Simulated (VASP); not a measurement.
# Si2Ru2N: relaxation of cell and atoms with PBE

Si2Ru2N:

```
Si Ru N
1.0
     4.16395    0.00000    0.00000
    -2.08198    3.60609    0.00000
     0.00000    0.00000    4.94561
Si Ru N
2 2 1
Direct
  0.33333 0.66667 0.00000
  0.66667 0.33333 0.00000
  0.33333 0.66667 0.50000
  0.66667 0.33333 0.50000
  0.00000 0.00000 0.00000
```

```json
{
 "Program": "VASP 6.6.1",
 "Task": "relaxation of cell and atoms",
 "Functional": "PBE",
 "Potentials or basis": "VASP PAW PBE potentials, release 64 (Si, Ru_pv, N)",
 "Cutoff": "600 eV",
 "k mesh": "6 × 6 × 4",
 "Occupations": "gaussian, width 0.1 eV",
 "Spin": "no spin polarisation",
 "Dipole correction": "no",
 "Further INCAR settings": "ALGO = Normal; EDIFF = 1e-06; IBRION = 2; EDIFFG = -0.04; NSW = 90; ISIF = 3"
}
```

```
Relaxed volume                         : 14.91 Å³/atom
Relaxed cell                           : a = 4.158 Å, b = 4.158 Å, c = 4.979 Å, α = 90.00°, β = 90.00°, γ = 120.00°
Space group after relaxing (to 0.05 Å) : P6/mmm (No. 191)
Energy gained by relaxing              : 0.6 meV/atom
Ionic steps                            : 2
Pressure after relaxing                : -0.2 GPa
```

Stress tensor (GPa, compression positive):
```
-0.34  0.00  0.00
 0.00 -0.34  0.00
 0.00  0.00  0.03
```

Step by step:
| step | energy change (eV) | largest force (eV/Å) | pressure (GPa) | volume (Å³) |
| --- | --- | --- | --- | --- |
| 1 | 0.0000 | 0.0000 | 0.27 | 74.26 |
| 2 | -0.0028 | 0.0000 | -0.22 | 74.53 |

Final structure:
```yaml
crystal:
  lattice:
    - [4.15752, 0.00000, 0.00000]
    - [-2.07876, 3.60052, 0.00000]
    - [0.00000, 0.00000, 4.97876]
  atoms:
    - { symbol: Si, position: [0.33333, 0.66667, 0.00000] }
    - { symbol: Si, position: [0.66667, 0.33333, 0.00000] }
    - { symbol: Ru, position: [0.33333, 0.66667, 0.50000] }
    - { symbol: Ru, position: [0.66667, 0.33333, 0.50000] }
    - { symbol: N, position: [0.00000, 0.00000, 0.00000] }
```

Levels at points of the mesh, in eV from the Fermi level:
```
           k point  band 17  band 18  band 19  band 20  band 21  band 22  band 23  band 24
(0.00, 0.00, 0.00)    -2.86    -1.80    -1.80    -1.58    -1.58    -0.43    -0.43     0.04
(0.50, 0.00, 0.00)    -1.18    -1.09    -0.82     0.27     0.50     0.83     1.58     1.63
(0.00, 0.00, 0.50)    -2.19    -2.11    -2.11    -0.97    -0.37    -0.37    -0.10    -0.06
(0.50, 0.00, 0.50)    -2.42    -2.29    -0.94     0.20     0.59     0.85     1.26     2.16
```

It took 93 s on 1 thread of Intel(R) Xeon(R) Platinum 8259CL CPU @ 2.50GHz (Skylake/Cascade Lake), with other jobs on the host, peak memory 0.24 GiB.

Caveat: the bands computed are all filled at some k points, so no gap is given.

A second look at the settings:

The output of the VASP run above holds a warning:

```
Your highest band is occupied at some k-points! Unless you are
performing a calculation for an insulator or semiconductor, without
unoccupied bands, you have included TOO FEW BANDS!! Please increase
the parameter NBANDS in file INCAR to ensure that the highest band
is unoccupied at all k-points. It is always recommended to include
a few unoccupied bands to accelerate the convergence of
molecular-dynamics runs (even for insulators or semiconductors),
since the presence of unoccupied bands improves wavefunction
prediction and helps to suppress 'band-crossings'.
```

With 24 bands the highest one wasn't always empty. A run without an empty band can't tell whether further states should be occupied, and if they should, its results are off.

So the calculation was run again with this line in the INCAR, all else as before:

```
NBANDS = 34
```

The warning no longer appears.

|  | first run | second run |
| --- | --- | --- |
| relaxed volume per atom (Å³) | 14.91 | 14.91 |
| relaxed length of the first cell vector (Å) | 4.158 | 4.157 |
| relaxed length of the third cell vector (Å) | 4.979 | 4.979 |

Here the values hardly move, which could only be known by checking.

Both runs used VASP 6.6.1, the later one in a build with local bug fixes. The second took 57 s on one core of an Intel Xeon 6975P-C, on a shared host.

The run was started with:

```sh
cat potpaw_PBE.64/Si/POTCAR potpaw_PBE.64/Ru_pv/POTCAR potpaw_PBE.64/N/POTCAR > POTCAR
mpirun -np 1 vasp_std > vasp.out
```
